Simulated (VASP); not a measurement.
# Mg3B (Pm-3m) in VASP: a series of runs

The runs below take Mg3B through single point, relaxation of cell and atoms, with PBE.

Everything below comes from runs of VASP 6.6.1. Logs are shortened: lines on timing, memory, paths and dates and some standing lists are left out, and cuts for length are marked.

### 1 Starting point

It takes space group Pm-3m (No. 221, cubic). The conventional cell has a = 3.937 Å, b = 3.937 Å, c = 3.937 Å, α = 90.00°, β = 90.00°, γ = 90.00°. Mg (site symmetry 4/mmm) has 8 Mg at 2.78 Å and 4 B at 2.78 Å as nearest neighbours. Around B (site symmetry m-3m) lie 12 Mg at 2.78 Å.

The cell was built by a generator and needn't be a form met in nature.

### 2 Single point, PBE

INCAR reads:

```
PREC     = Accurate       # precision mode
ENCUT    = 520            # plane-wave cutoff, eV
EDIFF    = 1E-6           # SCF threshold, eV
ISMEAR   = 0              # smearing method
SIGMA    = 0.1            # smearing width, eV
LREAL    = False          # projectors in reciprocal space
LASPH    = True           # aspherical terms in the spheres
NELM     = 60             # most SCF steps
ALGO     = Normal         # electronic algorithm
ISIF     = 2              # what is computed and relaxed
LWAVE    = False          # write WAVECAR
LCHARG   = False          # write CHGCAR
GGA      = PE             # functional
NBANDS   = 12             # bands
```

KPOINTS reads:

```
regular mesh
0
Gamma
  4 4 4
```

POSCAR reads:

```
Mg3B
1.0
    3.9368916194      0.0000000000      0.0000000000
    0.0000000000      3.9368916194      0.0000000000
    0.0000000000      0.0000000000      3.9368916194
Mg B
3 1
Direct
    0.0000000000      0.5000000000      0.5000000000
    0.5000000000      0.0000000000      0.5000000000
    0.5000000000      0.5000000000      0.0000000000
    0.0000000000      0.0000000000      0.0000000000
```

Potentials or basis: VASP PAW PBE potentials, release 64 (Mg, B).

Launch:

```bash
cat potpaw_PBE.64/Mg/POTCAR potpaw_PBE.64/B/POTCAR > POTCAR
mpirun -np 1 vasp_std > vasp.out
```

OUTCAR:

```text
PREC = Accurate
   ENCUT = 520
   EDIFF = 1E-6
   ISMEAR = 0
   LREAL = False
   LASPH = True
   NELM = 60
   ISIF = 2
   GGA = PE

 ion  position               nearest neighbor table
   1  0.000  0.500  0.500-   2 2.78   3 2.78   4 2.78   3 2.78   4 2.78   2 2.78   4 2.78   4 2.78
                             2 2.78   3 2.78   3 2.78   2 2.78
   2  0.500  0.000  0.500-   1 2.78   3 2.78   4 2.78   3 2.78   4 2.78   1 2.78   3 2.78   3 2.78
                             1 2.78   4 2.78   4 2.78   1 2.78
   3  0.500  0.500  0.000-   1 2.78   2 2.78   4 2.78   1 2.78   2 2.78   2 2.78   4 2.78   2 2.78
                             1 2.78   4 2.78   1 2.78   4 2.78
   4  0.000  0.000  0.000-   1 2.78   2 2.78   3 2.78   1 2.78   2 2.78   1 2.78   3 2.78   1 2.78
                             2 2.78   3 2.78   2 2.78   3 2.78

  LATTYP: Found a simple cubic cell.
 ALAT       =     3.9368916194

  Lattice vectors:

 A1 = (   3.9368916194,   0.0000000000,   0.0000000000)
 A2 = (   0.0000000000,   3.9368916194,   0.0000000000)
 A3 = (   0.0000000000,   0.0000000000,   3.9368916194)

Analysis of symmetry for initial positions (statically):
=====================================================================
 Subroutine PRICEL returns:
 Original cell was already a primitive cell.

 Routine SETGRP: Setting up the symmetry group for a
 simple cubic supercell.

 Subroutine GETGRP returns: Found 48 space group operations
 (whereof 48 operations were pure point group operations)
 out of a pool of 48 trial point group operations.

The static configuration has the point symmetry O_h .

Analysis of symmetry for dynamics (positions and initial velocities):
=====================================================================
 Subroutine PRICEL returns:
 Original cell was already a primitive cell.

 Routine SETGRP: Setting up the symmetry group for a
 simple cubic supercell.

 Subroutine GETGRP returns: Found 48 space group operations
 (whereof 48 operations were pure point group operations)
 out of a pool of 48 trial point group operations.

The dynamic configuration has the point symmetry O_h .

 Subroutine INISYM returns: Found 48 space group operations
 (whereof 48 operations are pure point group operations),
 and found     1 'primitive' translations

----------------------------------------------------------------------------------------

                                     Primitive cell

  volume of cell :      61.0183

  direct lattice vectors                    reciprocal lattice vectors
     3.936891619  0.000000000  0.000000000     0.254007501  0.000000000  0.000000000
     0.000000000  3.936891619  0.000000000     0.000000000  0.254007501  0.000000000
     0.000000000  0.000000000  3.936891619     0.000000000  0.000000000  0.254007501

  length of vectors
     3.936891619  3.936891619  3.936891619     0.254007501  0.254007501  0.254007501

  position of ions in fractional coordinates (direct lattice)
     0.000000000  0.500000000  0.500000000
     0.500000000  0.000000000  0.500000000
     0.500000000  0.500000000  0.000000000
     0.000000000  0.000000000  0.000000000

  ion indices of the primitive-cell ions
   primitive index   ion index
                 1           1
                 2           2
                 3           3
                 4           4

----------------------------------------------------------------------------------------

 KPOINTS: regular mesh

Automatic generation of k-mesh.
 Grid dimensions read from file:
 generate k-points for:    4    4    4

 Generating k-lattice:

  Cartesian coordinates                     Fractional coordinates (reciprocal lattice)
     0.063501875  0.000000000  0.000000000     0.250000000  0.000000000  0.000000000
     0.000000000  0.063501875  0.000000000     0.000000000  0.250000000  0.000000000
     0.000000000  0.000000000  0.063501875     0.000000000  0.000000000  0.250000000

  Length of vectors
     0.063501875  0.063501875  0.063501875

  Shift w.r.t. Gamma in fractional coordinates (k-lattice)
     0.000000000  0.000000000  0.000000000

 Subroutine IBZKPT returns following result:
 ===========================================

 Found     10 irreducible k-points:

 Following reciprocal coordinates:
            Coordinates               Weight
  0.000000  0.000000  0.000000      1.000000
  0.250000  0.000000  0.000000      6.000000
  0.500000  0.000000  0.000000      3.000000
  0.250000  0.250000  0.000000     12.000000
  0.500000  0.250000  0.000000     12.000000
  0.500000  0.500000  0.000000      3.000000
  0.250000  0.250000  0.250000      8.000000
  0.500000  0.250000  0.250000     12.000000
  0.500000  0.500000  0.250000      6.000000
  0.500000  0.500000  0.500000      1.000000
   k-points           NKPTS =     10   k-points in BZ     NKDIM =     10   number of bands    NBANDS=     12
   number of dos      NEDOS =    301   number of ions     NIONS =      4
   total plane-waves  NPLWV =  27000
[... 29 lines left out ...]
   EFERMI =   0.00;   METHOD = LEGACY
   ISMEAR =     0;   SIGMA  =   0.10  broadening in eV -4-tet -1-fermi 0-gaus
   EFERMI_NEDOS =   21; number of points for ismear=-14 and -15
   IALGO  =     38    algorithm
   IMIX   =      4    mixing-type and parameters
     AMIX     =   0.40;   BMIX     =  1.00
     AMIX_MAG =   1.60;   BMIX_MAG =  1.00
  volume/ion in A,a.u.               =      15.25       102.94
  Fermi-wavevector in a.u.,A,eV,Ry     =   0.864972  1.634561 10.179568  0.748177
  Thomas-Fermi vector in A             =   1.983147
   LORBIT       =      0    0 simple, 1 ext, 2 COOP (PROOUT), +10 PAW based schemes
   GGA     = PE    functional components
   LHFCALC =     F    Hartree Fock is set to
   AEXX    =    0.0000 exact exchange contribution
   IVDW    =     0    specifies the selected vdW correction
   LEPSILON=     F    determine dielectric tensor
   LRPA    =     F    only Hartree local field effects (RPA)
 non-spin polarized calculation
 Gauss-broadening in eV      SIGMA  =   0.10
  energy-cutoff  :      520.00
  volume of cell :       61.02
 maximum number of plane-waves:      1671
 NGX is ok and might be reduce to    30
   NGX = 15   NGY = 15   NGZ = 15

 number of electron       9.0000000 magnetization

 Free energy of the ion-electron system (eV)
  ---------------------------------------------------
  ext. energy  EPLUGINS =         0.00000000
  ---------------------------------------------------
  free energy    TOTEN  =        -8.82401247 eV

  energy without entropy =       -8.81519071  energy(sigma->0) =       -8.81960159

 E-fermi :   4.3110     XC(G=0):  -9.6824

 val. band max:        4.1930494428   @ k =   0.5000   0.0000   0.0000
 cond. band min:       4.3293650648   @ k =   0.2500   0.2500   0.2500
 fundamental gap:      0.1363156220
 Fermi energy:         4.3109630181

 k-point     1 :       0.0000    0.0000    0.0000
  band No.  band energies     occupation
      1      -5.0331      2.00000
      2       2.5395      2.00000
      3       3.1416      2.00000
      4       3.1416      2.00000
      5       3.1416      2.00000
      6       6.4166      0.00000
      7       6.4166      0.00000
      8      10.0009      0.00000
      9      10.0009      0.00000
     10      10.0009      0.00000
     11      12.2191      0.00000
     12      12.3817      0.00000

 k-point     2 :       0.2500    0.0000    0.0000
  band No.  band energies     occupation
      1      -4.4893      2.00000
      2       0.0155      2.00000
      3       3.5442      2.00000
      4       3.5442      2.00000
      5       4.0277      1.99994
      6       6.8811      0.00000
      7       7.9577      0.00000
      8       8.1782      0.00000
      9       8.1782      0.00000
     10       9.5890      0.00000
     11      12.4241      0.00000
     12      12.4241      0.00000
[... 91 lines left out ...]
 k-point     9 :       0.5000    0.5000    0.2500
  band No.  band energies     occupation
      1      -1.6540      2.00000
      2       0.5090      2.00000
      3       0.5090      2.00000
      4       0.8882      2.00000
      5       2.9174      2.00000
      6       5.6019      0.00000
      7       5.6019      0.00000
      8       5.6891      0.00000
      9      10.8351      0.00000
     10      12.3798      0.00000
     11      12.3798      0.00000
     12      14.5506      0.00000

 k-point    10 :       0.5000    0.5000    0.5000
  band No.  band energies     occupation
      1      -1.0082      2.00000
      2       1.3911      2.00000
      3       1.3911      2.00000
      4       1.3911      2.00000
      5       1.8925      2.00000
      6       3.6643      2.00000
      7       3.6643      2.00000
      8       3.6643      2.00000
      9      13.1803      0.00000
     10      13.1803      0.00000
     11      13.1803      0.00000
     12      18.0610      0.00000

------------------------ aborting loop because EDIFF is reached ----------------------------------------

  FORCE on cell =-STRESS in cart. coord.  units (eV):
  Direction    XX          YY          ZZ          XY          YZ          ZX
  --------------------------------------------------------------------------------------
  -------------------------------------------------------------------------------------
  Total        2.0197440      2.0197440      2.0197440     -0.0000000     -0.0000000      0.0000000
  in kB       53.0330399     53.0330399     53.0330399     -0.0000000     -0.0000000      0.0000000
  external PRESSURE =      53.0330399 kB  Pullay stress =       0.0000000 kB

 VOLUME and BASIS-vectors are now :
 -----------------------------------------------------------------------------
  energy-cutoff  :      520.00
  volume of cell :       61.02
      direct lattice vectors                 reciprocal lattice vectors
     3.936891619  0.000000000  0.000000000     0.254007501  0.000000000  0.000000000
     0.000000000  3.936891619  0.000000000     0.000000000  0.254007501  0.000000000
     0.000000000  0.000000000  3.936891619     0.000000000  0.000000000  0.254007501

 POSITION                                       TOTAL-FORCE (eV/Angst)
 -----------------------------------------------------------------------------------
      0.00000      1.96845      1.96845         0.000000      0.000000      0.000000
      1.96845      0.00000      1.96845         0.000000      0.000000      0.000000
      1.96845      1.96845      0.00000         0.000000      0.000000      0.000000
      0.00000      0.00000      0.00000         0.000000      0.000000      0.000000
 -----------------------------------------------------------------------------------
    total drift:                               -0.000000     -0.000000      0.000000

  FREE ENERGIE OF THE ION-ELECTRON SYSTEM (eV)
  ---------------------------------------------------
  free  energy   TOTEN  =        -8.8240124680 eV

  energy  without entropy=       -8.8151907106  energy(sigma->0) =       -8.81960159
```

Run time: 14 s. Hardware: 1 thread of AMD EPYC 7R43 (Zen 3), shared host; peak memory 0.12 GiB.

What came out:

```yaml
Free_energy: -8.8240 eV
Pressure: 5.3 GPa
Band_gap_on_the_k_mesh: none (metal or under the smearing width)
```

Levels at points of the mesh, in eV from the Fermi level:
```
           k point  band 1  band 2  band 3  band 4  band 5  band 6  band 7  band 8
(0.00, 0.00, 0.00)   -9.34   -1.77   -1.17   -1.17   -1.17    2.11    2.11    5.69
(0.50, 0.00, 0.00)   -7.65   -6.41   -0.12   -0.12    0.82    1.85    2.35    2.35
(0.50, 0.50, 0.00)   -6.36   -4.31   -4.31   -3.95    0.63    3.86    4.03    4.81
(0.50, 0.50, 0.50)   -5.32   -2.92   -2.92   -2.92   -2.42   -0.65   -0.65   -0.65
```

Caveat: the k mesh is coarse (spacing up to 0.40 Å⁻¹), so the values aren't converged.

### 3 Single point, PBE

This run uses another cell than the first one, of 16.58 Å³/atom, 1.087 times its volume.

INCAR reads:

```
SYSTEM = Mg3B
PREC     = Accurate       ! precision mode
ENCUT    = 520            ! plane-wave cutoff, eV
EDIFF    = 1E-6           ! SCF threshold, eV
ISMEAR   = 0              ! smearing method
SIGMA    = 0.1            ! smearing width, eV
LREAL    = .FALSE.        ! projectors in reciprocal space
LASPH    = .TRUE.         ! aspherical terms in the spheres
NELM     = 80             ! most SCF steps
ALGO     = Fast           ! electronic algorithm
ISIF     = 2              ! what is computed and relaxed
LWAVE    = .FALSE.        ! write WAVECAR
LCHARG   = .FALSE.        ! write CHGCAR
GGA      = PE             ! functional
NBANDS   = 12             ! bands
```

KPOINTS reads:

```
regular mesh
0
G
  4 4 4
  0 0 0
```

POSCAR reads:

```
Mg3B
1.0
    4.0474854100      0.0000000000      0.0000000000
    0.0000000000      4.0474854100      0.0000000000
    0.0000000000      0.0000000000      4.0474854100
Mg B
3 1
Direct
    0.0000000000      0.5000000000      0.5000000000
    0.5000000000      0.0000000000      0.5000000000
    0.5000000000      0.5000000000      0.0000000000
    0.0000000000      0.0000000000      0.0000000000
```

Potentials or basis: VASP PAW PBE potentials, release 64 (Mg, B).

Launch:

```bash
cat potpaw_PBE.64/Mg/POTCAR potpaw_PBE.64/B/POTCAR > POTCAR
mpirun -np 1 vasp_std > vasp.out
```

Wall time 12 s (1 thread of AMD EPYC 7R43 (Zen 3), shared host); peak memory 0.12 GiB.

Results (log left out):

| Property | Result |
| --- | --- |
| Free energy | -8.9032 eV |
| Pressure | -0.2 GPa |
| Band gap on the k mesh | none (metal or under the smearing width) |

Levels at points of the mesh, in eV from the Fermi level:
| k point | band 1 | band 2 | band 3 | band 4 | band 5 | band 6 | band 7 | band 8 |
| --- | --- | --- | --- | --- | --- | --- | --- | --- |
| (0.00, 0.00, 0.00) | -8.95 | -1.89 | -1.12 | -1.12 | -1.12 | 1.97 | 1.97 | 5.26 |
| (0.50, 0.00, 0.00) | -7.37 | -6.14 | -0.09 | -0.09 | 0.83 | 1.36 | 2.18 | 2.18 |
| (0.50, 0.50, 0.00) | -6.19 | -4.11 | -4.11 | -3.83 | 0.63 | 3.46 | 3.79 | 4.43 |
| (0.50, 0.50, 0.50) | -5.25 | -2.74 | -2.74 | -2.74 | -2.34 | -0.76 | -0.76 | -0.76 |

Caveat: the k mesh is coarse (spacing up to 0.39 Å⁻¹), so the values aren't converged.

### 4 Single point, PBE

This run uses another cell than the first one, of 16.98 Å³/atom, 1.113 times its volume.

INCAR reads:

```
  PREC = Accurate
  ENCUT = 520
  EDIFF = 1E-6
  ISMEAR = 0
  SIGMA = 0.1
  LREAL = F
  LASPH = T
  NELM = 60
  ALGO = Fast
  ISIF = 2
  LWAVE = F
  LCHARG = F
  GGA = PE
  NBANDS = 12
```

KPOINTS reads:

```
regular mesh
0
Gamma
  6 6 6
```

POSCAR reads:

```
Mg3B
1.0
   -2.0394438148      2.0394438148      4.0819684534
    2.0394438148     -2.0394438148      4.0819684534
    2.0394438148      2.0394438148     -4.0819684534
Mg B
3 1
Direct
    0.5000000000      0.5000000000      0.0000000000
    0.2500000000      0.7500000000      0.5000000000
    0.7500000000      0.2500000000      0.5000000000
    0.0000000000      0.0000000000      0.0000000000
```

Launch:

```bash
cat potpaw_PBE.64/Mg/POTCAR potpaw_PBE.64/B/POTCAR > POTCAR
mpirun -np 1 vasp_std > vasp.out
```

Run time: 49 s. Hardware: 1 thread of AMD EPYC 7R43 (Zen 3), shared host; peak memory 0.2 GiB.

The run converged. Its results:

| Property | Result |
| --- | --- |
| Free energy | -8.8061 eV |
| Pressure | -0.1 GPa |
| Band gap on the k mesh | none (metal or under the smearing width) |

Stress tensor (GPa, compression positive):
```
-0.15  0.00  0.00
 0.00 -0.15  0.00
 0.00  0.00  0.13
```

Levels at points of the mesh, in eV from the Fermi level:
| k point | band 2 | band 3 | band 4 | band 5 | band 6 | band 7 |
| --- | --- | --- | --- | --- | --- | --- |
| (0.00, 0.00, 0.00) | -1.13 | -1.02 | -0.02 | -0.02 | 1.53 | 2.31 |
| (0.50, 0.00, 0.00) | -5.37 | -1.94 | -1.69 | 0.26 | 2.73 | 2.92 |
| (0.50, 0.50, 0.00) | -3.92 | -2.58 | -2.43 | -2.16 | -0.61 | 2.02 |
| (0.50, 0.50, 0.50) | -5.92 | -1.01 | -1.01 | -0.41 | 2.09 | 3.96 |

Caveat: the k mesh is coarse (spacing up to 0.36 Å⁻¹), so the values aren't converged.

### 5 Relaxation of cell and atoms, PBE

INCAR reads:

```
SYSTEM = Mg3B
PREC     = Accurate       ! precision mode
ENCUT    = 600            ! plane-wave cutoff, eV
EDIFF    = 1E-7           ! SCF threshold, eV
ISMEAR   = 0              ! smearing method
SIGMA    = 0.1            ! smearing width, eV
LREAL    = .False.        ! projectors in reciprocal space
LASPH    = .True.         ! aspherical terms in the spheres
NELM     = 80             ! most SCF steps
ALGO     = Normal         ! electronic algorithm
ISIF     = 3              ! what is computed and relaxed
LWAVE    = .False.        ! write WAVECAR
LCHARG   = .False.        ! write CHGCAR
GGA      = PE             ! functional
IBRION   = 2              ! ionic algorithm
NSW      = 90             ! ionic steps
EDIFFG   = -0.04          ! ionic threshold
```

KPOINTS reads:

```
regular mesh
0
Gamma
  4 4 4
  0 0 0
```

POSCAR reads:

```
Mg3B
1.0
    3.9368916194      0.0000000000      0.0000000000
    0.0000000000      3.9368916194      0.0000000000
    0.0000000000      0.0000000000      3.9368916194
Mg B
3 1
Direct
    0.0000000000      0.5000000000      0.5000000000
    0.5000000000      0.0000000000      0.5000000000
    0.5000000000      0.5000000000      0.0000000000
    0.0000000000      0.0000000000      0.0000000000
```

Launch:

```bash
cat potpaw_PBE.64/Mg/POTCAR potpaw_PBE.64/B/POTCAR > POTCAR
mpirun -np 1 vasp_std > vasp.out
```

It took 22 s on 1 thread of AMD EPYC 7R43 (Zen 3), shared host; peak memory 0.15 GiB.

Results (log left out):

```
Free energy                            : -8.9035 eV
Relaxed volume                         : 16.54 Å³/atom
Relaxed cell                           : a = 4.044 Å, b = 4.044 Å, c = 4.044 Å, α = 90.00°, β = 90.00°, γ = 90.00°
Space group after relaxing (to 0.05 Å) : Pm-3m (No. 221)
Energy gained by relaxing              : 19.7 meV/atom
Ionic steps                            : 3
Pressure after relaxing                : 0.0 GPa
```

The path:
| step | energy change (eV) | largest force (eV/Å) | pressure (GPa) | volume (Å³) |
| --- | --- | --- | --- | --- |
| 1 | 0.0000 | 0.0000 | 5.30 | 61.02 |
| 2 | -0.0781 | 0.0000 | 0.46 | 65.59 |
| 3 | -0.0789 | 0.0000 | -0.02 | 66.15 |

Final structure:
```
Mg B
1.0
     4.04420    0.00000    0.00000
     0.00000    4.04420    0.00000
     0.00000    0.00000    4.04420
Mg B
3 1
Direct
  0.00000 0.50000 0.50000
  0.50000 0.00000 0.50000
  0.50000 0.50000 0.00000
  0.00000 0.00000 0.00000
```

Levels at points of the mesh, in eV from the Fermi level:
| k point | band 1 | band 2 | band 3 | band 4 | band 5 | band 6 | band 7 | band 8 |
| --- | --- | --- | --- | --- | --- | --- | --- | --- |
| (0.00, 0.00, 0.00) | -8.96 | -1.89 | -1.12 | -1.12 | -1.12 | 1.97 | 1.97 | 5.27 |
| (0.50, 0.00, 0.00) | -7.38 | -6.15 | -0.09 | -0.09 | 0.83 | 1.37 | 2.18 | 2.18 |
| (0.50, 0.50, 0.00) | -6.20 | -4.11 | -4.11 | -3.84 | 0.63 | 3.47 | 3.80 | 4.44 |
| (0.50, 0.50, 0.50) | -5.26 | -2.75 | -2.75 | -2.75 | -2.34 | -0.75 | -0.75 | -0.75 |

Caveat: the k mesh is coarse (spacing up to 0.40 Å⁻¹), so the values aren't converged; the bands computed are all filled at some k points, so no gap is given.

### 6 The runs side by side

```tsv
task	cell	k mesh	cutoff (eV)	gap on the mesh (eV)	pressure (GPa)
single point	Pm-3m, 15.25 Å³/atom	4 × 4 × 4	520	none	5.3
single point	Pm-3m, 16.58 Å³/atom	4 × 4 × 4	520	none	-0.2
single point	I4/mmm, 16.98 Å³/atom	6 × 6 × 6	520	none	-0.1
relaxation of cell and atoms	relaxed	4 × 4 × 4	600	-	0.0
```

Alike in all rows: level PBE; potentials or basis VASP PAW PBE potentials, release 64 (Mg, B); no spin polarisation; smearing gaussian 0.1 eV; the mesh is coarse, so values aren't converged.

Caveats: all runs use coarse meshes; the bands computed are all filled at some k points, so no gap is given (some runs).

Total energies depend on the potentials used, so only differences within one code and one set of settings carry meaning.

The «fundamental gap» in VASP's log is the distance between the sampled levels on either side of the Fermi energy, which even a metal has on a finite mesh.

A second look at the settings:

There is a warning in the output of one of the VASP runs behind these results (Mg3B, PBE, 4×4×4 mesh):

```
Your highest band is occupied at some k-points! Unless you are
performing a calculation for an insulator or semiconductor, without
unoccupied bands, you have included TOO FEW BANDS!! Please increase
the parameter NBANDS in file INCAR to ensure that the highest band
is unoccupied at all k-points. It is always recommended to include
a few unoccupied bands to accelerate the convergence of
molecular-dynamics runs (even for insulators or semiconductors),
since the presence of unoccupied bands improves wavefunction
prediction and helps to suppress 'band-crossings'.
```

With 8 bands the highest one wasn't always empty. A run without an empty band can't tell whether further states should be occupied, and if they should, its results are off.

The run was repeated with this line in the INCAR, and nothing else changed:

```
NBANDS = 14
```

The warning no longer appears.

|  | first run | second run |
| --- | --- | --- |
| energy per atom, σ → 0 (eV) | -2.2247 | -2.2247 |
| relaxed volume per atom (Å³) | 16.54 | 16.54 |
| relaxed length of the first cell vector (Å) | 4.044 | 4.044 |

Here the values hardly move, which could only be known by checking.

Both runs used VASP 6.6.1, the later one in a build with local bug fixes. The second took 20 s on one core of an Intel Xeon 6975P-C, on a shared host.
